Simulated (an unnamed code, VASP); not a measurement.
# PtSeO: VASP beside the unnamed code, part 2 of 2

One calculation is typed for both programs; each brings its own data sets. How far apart do they land? The cell is invented: As first built, before any earlier steps moved the atoms or strained the cell (in the runner's words): it takes the PtSeS structure with some of its atoms replaced by other elements, volume scaled by an estimate. It may not be a known or stable phase. The cell is taken from a series of VASP runs on this material, whose earlier steps may have relaxed, scaled or displaced it; both programs get it as it stands. Other levels of theory on this material are compared in a session of their own. Valence electrons are named where the data sets of a main pair hold unlike numbers.

VASP 6.6.1 and the unnamed code.

So far: The starting structure; VASP: band structure, PBEsol; the unnamed code: band structure, PBEsol; Side by side.

## 5. What the set-up changes

Further runs change the set-up of one program: the unnamed code's method, potentials or start, or VASP's data sets, cutoff or form of LDA. The table gives the unnamed code less VASP for each quantity, since a change that brings one quantity closer may part another.

```
                                        run  r.m.s. force difference (meV/Å)  pressure (GPa)  pressure without the unnamed code's Pulay correction (GPa)
                                   as above                               23           -0.22                                             -0.55
                       cores kept as stored                               20           -0.17                                             -0.49
   unnamed's larger PAW set (cutoff 900 eV)                               21           -0.18
norm-conserving potentials (cutoff 1170 eV)                               25           -0.40
```

Wall times of the further runs, in the table's order: the unnamed code 2.3 s, the unnamed code 7 s and the unnamed code 7.1 s, on 2 threads of Intel Xeon Platinum 8375C at 2.90GHz (Ice Lake), shared host.

## 6. VASP: band structure, PBEsol, spin-orbit coupling

With cell and atoms fixed, the geometry can't cause a difference; cores, projectors, grids and the points listed under the comparison can.

Contents of INCAR:

```
SYSTEM = PtSeO
PREC = Accurate
ENCUT = 520
EDIFF = 1E-06
NELM = 100
ISMEAR = -1
SIGMA = 0.05
LREAL = .FALSE.
ALGO = Normal
GGA = PS
LNONCOLLINEAR = .TRUE.
MAGMOM = 0 0 0 0 0 0 0 0 0
NBANDS = 34
GGA_COMPAT = .FALSE.
LASPH = .TRUE.
LSORBIT = .TRUE.
LMAXMIX = 4
LORBIT = 11
LWAVE = .FALSE.
LCHARG = .FALSE.
```

Contents of POSCAR:

```
PtSeO
1.0
    3.4485343508     -0.0000000244      0.0000000000
   -1.7242677183      2.9865180518      0.0000000000
    0.0000000000      0.0000000000      4.2769478533
Pt Se O
1 1 1
Direct
    0.3333333300      0.6666666700      0.0260135360
    0.0000000000      0.0000000000      0.7180030245
    0.6666666700      0.3333333300      0.2559834395
```

Contents of KPOINTS:

```
Automatic mesh
0
Gamma
6 6 4
0 0 0
```

Contents of KPOINTS_OPT:

```
Line mode
16
Line-mode
Reciprocal
  0.00000000   0.00000000   0.00000000 GAMMA
  0.50000000   0.00000000   0.00000000 M

  0.50000000   0.00000000   0.00000000 M
  0.33333333   0.33333333   0.00000000 K

  0.33333333   0.33333333   0.00000000 K
  0.00000000   0.00000000   0.00000000 GAMMA

  0.00000000   0.00000000   0.00000000 GAMMA
  0.00000000   0.00000000   0.50000000 A

  0.00000000   0.00000000   0.50000000 A
  0.50000000   0.00000000   0.50000000 L

  0.50000000   0.00000000   0.50000000 L
  0.33333333   0.33333333   0.50000000 H

  0.33333333   0.33333333   0.50000000 H
  0.00000000   0.00000000   0.50000000 A

  0.50000000   0.00000000   0.50000000 L
  0.50000000   0.00000000   0.00000000 M

  0.33333333   0.33333333   0.00000000 K
  0.33333333   0.33333333   0.50000000 H
```

PAW data sets: Pt, Se and O (PBE family, release 64).

The run is started by

```sh
$ mpirun -np 1 vasp_ncl
```

Numbers of over 12 decimals in the logs are rounded to 6 here.

Log:

```text
[banner, memory and clock lines left out]
running    1 mpi-ranks, on    1 nodes
[...]
[... a notice as in an earlier step ...]

 LDA part: xc-table for (Slater+PW92), standard interpolation
 POSCAR, INCAR and KPOINTS ok, starting setup
[...]
entering main loop
       N       E                     dE             d eps       ncg     rms          rms(c)
DAV:   1     0.124281288590E+03    0.12428E+03   -0.10909E+04  2720   0.121E+03
DAV:   2    -0.128027984851E+02   -0.13708E+03   -0.12905E+03  3154   0.264E+02
DAV:   3    -0.200548681834E+02   -0.72521E+01   -0.71505E+01  3264   0.606E+01
DAV:   4    -0.201156270042E+02   -0.60759E-01   -0.60694E-01  3110   0.598E+00
[...]
DAV:  12    -0.174314553613E+02    0.81282E-04   -0.21500E-04  2906   0.110E-01    0.303E-02
DAV:  13    -0.174314597793E+02   -0.44180E-05   -0.28122E-05  3194   0.382E-02    0.117E-02
DAV:  14    -0.174314593467E+02    0.43263E-06   -0.30802E-06  2872   0.152E-02
   1 F= -.17431459E+02 E0= -.17431010E+02  d E =-.899232E-03  mag=    -0.0000    -0.0000     0.0000
 Start KPOINTS_OPT (optional k-point list driver)
k-point batch [1-40\144]
       N       E                     dE             ncg
DAV:   1     0.621718829542E+04   -0.16723E+05     2720
DAV:   2     0.891335458410E+03   -0.53259E+04     3150
DAV:   3     0.624300274348E+03   -0.26704E+03     3282
DAV:   4     0.621848627086E+03   -0.24516E+01     3114
DAV:   5     0.621816381774E+03   -0.32245E-01     3182
DAV:   6     0.621815642421E+03   -0.73935E-03     3132
DAV:   7     0.621815622562E+03   -0.19860E-04     3198
DAV:   8     0.621815622070E+03   -0.49164E-06     2154
[...]
k-point batch [121-144\144]
       N       E                     dE             ncg
DAV:   1     0.132397810098E+05   -0.15979E+05     1632
DAV:   2     0.100899892549E+05   -0.31498E+04     1916
DAV:   3     0.993944306704E+04   -0.15055E+03     1968
DAV:   4     0.993815915546E+04   -0.12839E+01     1916
DAV:   5     0.993814208709E+04   -0.17068E-01     1930
DAV:   6     0.993814169967E+04   -0.38743E-03     1902
DAV:   7     0.993814168944E+04   -0.10222E-04     1926
DAV:   8     0.993814168919E+04   -0.25050E-06     1408
```

OUTCAR, selected parts (step 6):

```text
  Total        0.0882856      0.0882856      0.2013175     -0.0000000      0.0000000     -0.0000000
  in kB        3.2111950      3.2111943      7.3224857     -0.0000006      0.0000000     -0.0000000
  external PRESSURE =       4.5816250 kB  Pullay stress =       0.0000000 kB

 POSITION                                       TOTAL-FORCE (eV/Angst)
 -----------------------------------------------------------------------------------
     -0.00000      1.99101      0.11126        -0.000000      0.000000      0.135574
      0.00000      0.00000      3.07086        -0.000000      0.000000     -0.081923
      1.72427      0.99551      1.09483         0.000000     -0.000000     -0.053650
 -----------------------------------------------------------------------------------
    total drift:                               -0.000028      0.000016     -0.001203

  FREE ENERGIE OF THE ION-ELECTRON SYSTEM (eV)
  ---------------------------------------------------
  free  energy   TOTEN  =       -17.4314593467 eV

  energy  without entropy=      -17.4305601147  energy(sigma->0) =      -17.43100973

 magnetization (x)
# of ion       s       p       d       tot
------------------------------------------
    1        0.000   0.000   0.000   0.000
    2       -0.000   0.000   0.000   0.000
    3       -0.000   0.000   0.000  -0.000
--------------------------------------------------
tot         -0.000   0.000   0.000   0.000

 magnetization (y)
# of ion       s       p       d       tot
------------------------------------------
    1       -0.000   0.000   0.000   0.000
    2        0.000   0.000  -0.000  -0.000
    3       -0.000  -0.000   0.000  -0.000
--------------------------------------------------
tot         -0.000  -0.000   0.000  -0.000

 magnetization (z)
# of ion       s       p       d       tot
------------------------------------------
    1        0.000   0.000  -0.000  -0.000
    2        0.000   0.000   0.000   0.000
    3        0.000  -0.000   0.000  -0.000
--------------------------------------------------
tot          0.000   0.000  -0.000  -0.000

[... 1 part as in an earlier step ...]

[... 2 further parts left out ...]
[key lines of the parts left out:]
E-fermi :   6.8216
```

The run ends at a pressure of 0.46 GPa, with forces up to 0.14 eV/Å.

## 7. The unnamed code: band structure, PBEsol, spin-orbit coupling

The same cell, functional, mesh and smearing now go to the unnamed code, which takes its cutoff from its data sets.

The cell is taken from a series of VASP runs on this material, whose earlier steps may have relaxed, scaled or displaced it; both programs get it as it stands.

Contents of input.yaml:

```yaml
crystal:
  lattice:
    - [3.4485343508, -2.44e-08, 0.0]
    - [-1.7242677183, 2.9865180518, 0.0]
    - [0.0, 0.0, 4.2769478533]
  atoms:
    - { symbol: Pt, position: [0.33333333, 0.66666667, 0.026013536] }
    - { symbol: Se, position: [0.0, 0.0, 0.7180030245] }
    - { symbol: O, position: [0.66666667, 0.33333333, 0.2559834395] }
hamiltonian:
  xc: pbesol
  pseudopotentials: { kind: paw_fr }
magnetization:
  noncollinear: true
  spin_orbit: true
kpoints:
  mp_grid: { grid: [6, 6, 4] }
  band_path:
    path:
      - [0.0, 0.0, 0.0]
      - [0.13333, 0.0, 0.0]
      - [0.3, 0.0, 0.0]
      - [0.46667, 0.0, 0.0]
      - [0.46667, 0.06667, 0.0]
      - [0.41111, 0.17778, 0.0]
      - [0.35556, 0.28889, 0.0]
      - [0.28889, 0.28889, 0.0]
      - [0.17778, 0.17778, 0.0]
      - [0.06667, 0.06667, 0.0]
      - [0.0, 0.0, 0.03333]
      - [0.0, 0.0, 0.2]
      - [0.0, 0.0, 0.36667]
      - [0.0, 0.0, 0.5]
      - [0.16667, 0.0, 0.5]
      - [0.3, 0.0, 0.5]
      - [0.46667, 0.0, 0.5]
      - [0.46667, 0.06667, 0.5]
      - [0.41111, 0.17778, 0.5]
      - [0.35556, 0.28889, 0.5]
      - [0.28889, 0.28889, 0.5]
      - [0.17778, 0.17778, 0.5]
      - [0.06667, 0.06667, 0.5]
      - [0.5, 0.0, 0.46667]
      - [0.5, 0.0, 0.3]
      - [0.5, 0.0, 0.13333]
      - [0.33333, 0.33333, 0.0]
      - [0.33333, 0.33333, 0.16667]
      - [0.33333, 0.33333, 0.33333]
      - [0.33333, 0.33333, 0.5]
    npoints: 1
scf:
  occupations: { method: fermi_dirac, width: 0.05 }
  n_extra_bands: 14
output:
  forces: true
  stress: true
  eigenvalues: true
```

The run is started by

```sh
$ dft run input.yaml --threads 2 --pin off --max-ram 4608MiB --backend cpu --events-out ev --progress --plain --runs-dir out
```

Log:

```text
[...]
non-collinear run that drives no moment, with spin-orbit: no starting moment large enough to seed its density (crystal.atoms[].spin), no starting occupations that ask for one, no magnetisation constraint and no magnetic field, so the semilocal B_xc is pinned to zero
Crystal: 3 atoms, lattice volume = 44.049 Å³
[...]
k-point 1: bands = [... 36 lower, 12.4976, 12.5244, 13.0673, 13.0673, 16.6732, 16.7044, 16.7580, 16.7580, ... 10 higher]
  k-point 2: bands = [... 36 lower, 12.2535, 12.2535, 12.8909, 12.8909, 17.1148, 17.1148, 17.1796, 17.1796, ... 10 higher]
  k-point 23: bands = [... 36 lower, 12.1444, 12.3584, 12.4820, 12.8906, 15.7679, 15.8481, 16.8145, 16.9665, ... 10 higher]
[key lines of the parts left out:]
SCF converged after 10 iterations
Magnetization: |M| = 0.0000 μB,  M = (+0.0000, +0.0000, +0.0000) μB
Free energy (F): -18401.432905 eV
Fermi energy:    14.112907 eV
P = ⅓ Tr σ = 0.2013 GPa (2.013 kbar)
```

It took 7.2 s on 2 threads of Intel Xeon Platinum 8375C at 2.90GHz (Ice Lake), shared host; peak memory 0.66 GiB; 14 s of CPU time.

## 8. Differences

What differs besides the data sets and the points named for the pairs above, as far as they apply: spin-orbit coupling enters by fully relativistic files in the unnamed code and inside the spheres in VASP; the data sets hold 40 valence electrons in the unnamed code (on its fully relativistic PAW (standard-fr) files) and 22 in VASP. Total energies have different zeros and are not compared.

Compared:

```
                                        quantity  unnamed  VASP  difference
                                  pressure (GPa)    0.20  0.46       -0.26
pressure without the unnamed code's Pulay correction (GPa)   -0.13  0.46       -0.58
```

Forces (eV/Å; atoms numbered as in POSCAR):

```
atom       unnamed x, y, z          VASP x, y, z
 Pt1   0.000, 0.000, 0.100   0.000, 0.000, 0.136
 Se2  0.000, 0.000, -0.017  0.000, 0.000, -0.082
  O3  0.000, 0.000, -0.083  0.000, 0.000, -0.054
```

The forces differ by 27 meV/Å r.m.s., which is 47.9 % of the r.m.s. force of 0.056 eV/Å (both taken over all components). Levels from 3 eV below to 2 eV above the Fermi level differ by 10 meV r.m.s. and 28 meV at most; each VASP level is matched to the nearest of the unnamed code, which flatters the figure a little. The unnamed code's pressure holds a Pulay correction of 0.33 GPa; VASP's holds none.

## 9. What the set-up changes

Further runs change the set-up of one program: the unnamed code's method, potentials or start, or VASP's data sets, cutoff or form of LDA. The table gives the unnamed code less VASP for each quantity, since a change that brings one quantity closer may part another.

```
                                        run  r.m.s. force difference (meV/Å)  pressure (GPa)  pressure without the unnamed code's Pulay correction (GPa)
                                   as above                               27           -0.26                                             -0.58
                       cores kept as stored                               24           -0.20                                             -0.53
   unnamed's larger PAW set (cutoff 900 eV)                               28           -0.27                                             -0.33
norm-conserving potentials (cutoff 1170 eV)                               19           -0.17
```

Wall times of the further runs, in the table's order: the unnamed code 7 s, the unnamed code 25 s and the unnamed code 25 s, on 2 threads of Intel Xeon Platinum 8375C at 2.90GHz (Ice Lake), shared host.

## 10. Summary of results

- r.m.s. force difference (band structure, PBEsol): 23 meV/Å
- r.m.s. force difference (band structure, PBEsol, spin-orbit coupling): 27 meV/Å

**Reading.** The r.m.s. force difference is 27 meV/Å (band structure, PBEsol, spin-orbit coupling), beyond the 12 meV/Å picked in this series as the mark of a large difference. The data sets hold unlike numbers of valence electrons (40 in the unnamed code and 22 in VASP), so part of the differences may come from the potentials. Band structure, PBEsol, norm-conserving potentials (cutoff 1170 eV): the difference in pressure goes from -0.22 to -0.40 GPa. Band structure, PBEsol, spin-orbit coupling, the unnamed code's larger PAW set (cutoff 900 eV): the difference in pressure without the unnamed code's Pulay correction goes from -0.58 to -0.33 GPa. Band structure, PBEsol, spin-orbit coupling, norm-conserving potentials (cutoff 1170 eV): r.m.s. force difference goes from 27 to 19 meV/Å; the difference in pressure goes from -0.26 to -0.17 GPa. 12 further pairs of this series are not shown here. Such differences can come from data sets, numerical settings and the points named under the comparisons, not from the functional's error against experiment.

[Lines on the potential files, build, host, timing and source positions are cut from VASP's logs without a mark.]

[Logs are printed without paths, hosts, clocks, repeated set-up lines and the standing remarks that a program may print on its own settings, such as how far it seeks lower states.]

[Hosts, paths, dates, database ids (printed as entryN), source tags and the programs' standing remarks are cut or masked in the printed files.]

[VASP runs that did not converge can be left out without a line of their own.]
